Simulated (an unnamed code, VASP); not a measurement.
# KYSe2 at 8 levels of theory: results, times and hardware

The system is a crystal of composition KYSe2. A run at the G₀W₀@PBE level (4 atoms, 4×4×2 k mesh) finished in 40 min in VASP, with 1 MPI rank on an AMD EPYC (Zen 5).

Cell: 4 atoms, space group P4/mmm, edges of 4.320, 4.320 and 5.868 Å, angles of 90°, 27.38 Å³ per atom. Single points, run with VASP 6.6.1. Settings: no spin polarisation.

| Method | Basis | k mesh | Gap (eV) | Pressure (GPa) | Wall time | Hardware | Notes |
| --- | --- | --- | --- | --- | --- | --- | --- |
| PBE | PAW (K_sv, Se, Y_sv), 520 eV | 6×6×4 | 0.19 | 0.7 | 2.7 min | 1 MPI rank, Intel Xeon Platinum 8259CL (Cascade Lake) | also forces, stress and fields on a grid |
| r²SCAN | PAW (K_sv, Se, Y_sv), 520 eV | 6×6×4 | 0.50 | 0.1 | 6.9 min | 1 MPI rank, Intel Xeon Platinum 8259CL (Cascade Lake) | also forces, stress and fields on a grid |
| HF | PAW (K_sv, Se, Y_sv), 400 eV | 4×4×4 | 6.77 | 4.4 | 98 min | 1 MPI rank, AMD EPYC (Zen 5) | also forces and stress |
| HSE06 | PAW (K_sv, Se, Y_sv), 520 eV | 4×4×2 | 0.85 | 0.1 | 11 min | 1 × NVIDIA H100 + 1 MPI rank, AMD EPYC 7R13 (Zen 3) | also forces and stress |
| HSE06 | PAW (K_sv, Se, Y_sv), 520 eV | 4×4×4 | 0.94 | −0.1 | 82 min | 2 MPI ranks, Intel Xeon Platinum 8259CL (Cascade Lake) | also forces and stress |
| G₀W₀@PBE | PAW (K_sv_GW, Se_GW, Y_sv_GW), 500 eV | 4×4×2 | 1.13 | – | 40 min | 1 MPI rank, AMD EPYC (Zen 5) | 427 bands; screening to 140 eV; PRECFOCK = Fast |
| G₀W₀@r²SCAN | PAW (K_sv_GW, Se_GW, Y_sv_GW), 500 eV | 4×4×2 | 1.19 | – | 49 min | 1 MPI rank, AMD EPYC (Zen 5) | 427 bands; screening to 140 eV; PRECFOCK = Fast |

With matching settings and hardware, r²SCAN took about 2.5 times as long as PBE. No ratio to PBE is drawn for the other higher levels, since the runs differ in hardware and settings. The gap is 0.31 eV wider with r²SCAN than with PBE. The 1.13 eV of G₀W₀@PBE is a quasiparticle gap; its starting point has 0.08 eV. The times of r²SCAN, HF, HSE06 (GPU) and HSE06 (CPU) include a first step with PBE, which took 2.2 min, 21 s, 79 s and 27 s. Of the 49 min for G₀W₀@r²SCAN, the GW step itself took 32 min. A busy host probably lengthened the run of HSE06 (GPU).

The cell is the same as above. Single points, computed with the unnamed code. Settings: no spin polarisation.

| Method | Basis | k mesh | Gap (eV) | Pressure (GPa) | Hardware | Notes |
| --- | --- | --- | --- | --- | --- | --- |
| PBE | PAW, 420 eV | 6×6×4 | 0.19 | 0.6 | 2 threads, Arm Neoverse V2 | also forces, stress and bands on a path |
| r²SCAN | PAW, 500 eV | 6×6×4 | 0.49 | 0.0 | 2 threads, Arm Neoverse V2 | also forces, stress and bands on a path |
| PBE0 | PAW, 420 eV | 4×4×4 | 1.61 | −0.2 | 2 threads, Arm Neoverse N1 | also forces, stress, bands on a path and fields on a grid |
| G₀W₀@PBE | PAW, 420 eV | 4×4×2 | 0.99 | – | 2 threads, Arm Neoverse V2 | 411 empty bands; screening to 140 eV; plasmon pole |

No ratio to PBE is drawn for r²SCAN, PBE0 or G₀W₀@PBE, since the runs differ in hardware or settings. The 0.99 eV of G₀W₀@PBE is a quasiparticle gap; its starting point has 0.08 eV.

The starting cell is the same as above. Relaxation of cell and atoms, computed with the unnamed code. Settings: plane waves to 420 eV with PAW; a 4×4×4 k mesh; no spin polarisation; HSE06 on 2 threads of an Arm Neoverse N1. Result: relaxed volume 27.34 Å³/atom, gap 0.95 eV.

Starting cell: 4 atoms, space group P4/mmm, edges of 4.339, 4.339 and 5.888 Å, angles of 90°, 27.71 Å³ per atom. Relaxations of cell and atoms, computed with VASP 6.6.1. Settings: plane waves to 600 eV with PAW (K_sv, Se, Y_sv); a 6×6×4 k mesh; no spin polarisation.

| Method | Relaxed volume (Å³/atom) | Gap (eV) | Wall time | Hardware |
| --- | --- | --- | --- | --- |
| PBEsol | 26.47 | 0.05 | 2.4 min | 1 MPI rank, AMD EPYC 9R45 (Zen 5) |
| r²SCAN | 27.39 | 0.50 | 12 min | 1 MPI rank, AMD EPYC (Zen 5) |

No ratio is drawn from the two times, since the runs differ in hardware. The cell relaxes to 27.39 Å³ per atom with r²SCAN, against 26.47 with PBEsol. The time of r²SCAN includes a first step with PBE, which took 50 s.

Each step of the G₀W₀@PBE (VASP) run was launched with `mpirun -np 1 vasp_std > vasp.out`.

Each time is the wall time of a single run on a host shared with other jobs, which makes it rough. Other jobs may have used the GPU too. Gaps are read on the k mesh, which can miss the band edges. Results belong to these settings; their convergence is not shown here.

A closer look at the VASP input:

There is a warning in the output of one of the VASP runs behind these results (KYSe2, GW on r2SCAN, 4×4×2 mesh):

```
Automatic setting of frequency mesh for GW failed. Frequency mesh
properly not suitable for determining QP energies. Consider
increasing number of kpoints.
```

The frequency grid, with NOMEGA = 96 and OMEGAMAX = 20, is too coarse for a Kohn–Sham gap of 0.38 eV. The warning speaks of k-points, but it appears when OMEGAMAX/NOMEGA is more than about half the Kohn–Sham gap, and a denser frequency grid ends it on the same k mesh.

So the calculation was run again with this line in the INCAR, and nothing else changed:

```
NOMEGA = 192
```

The warning no longer appears. A third run, with NOMEGA = 288, tests whether that is enough.

|  | first run | second run | third run |
| --- | --- | --- | --- |
| quasiparticle gap (eV) | 1.19 | 1.17 | 1.17 |

Here the coarse grid did little harm: the three gaps lie within 0.02 eV. That could only be known by checking. The k mesh, the bands and the response cutoff are unchanged, so this says nothing about their convergence.

All runs used VASP 6.6.1, the later ones in a build with local bug fixes that don't change this comparison. The second took 46 min on one core of an Intel Xeon 6975P-C, on a shared host.

One of the unnamed-code runs was launched with `dft run input.yaml --threads 2 --pin off --max-ram 2764MiB --backend cpu --events-out ev --progress --plain --runs-dir out`.
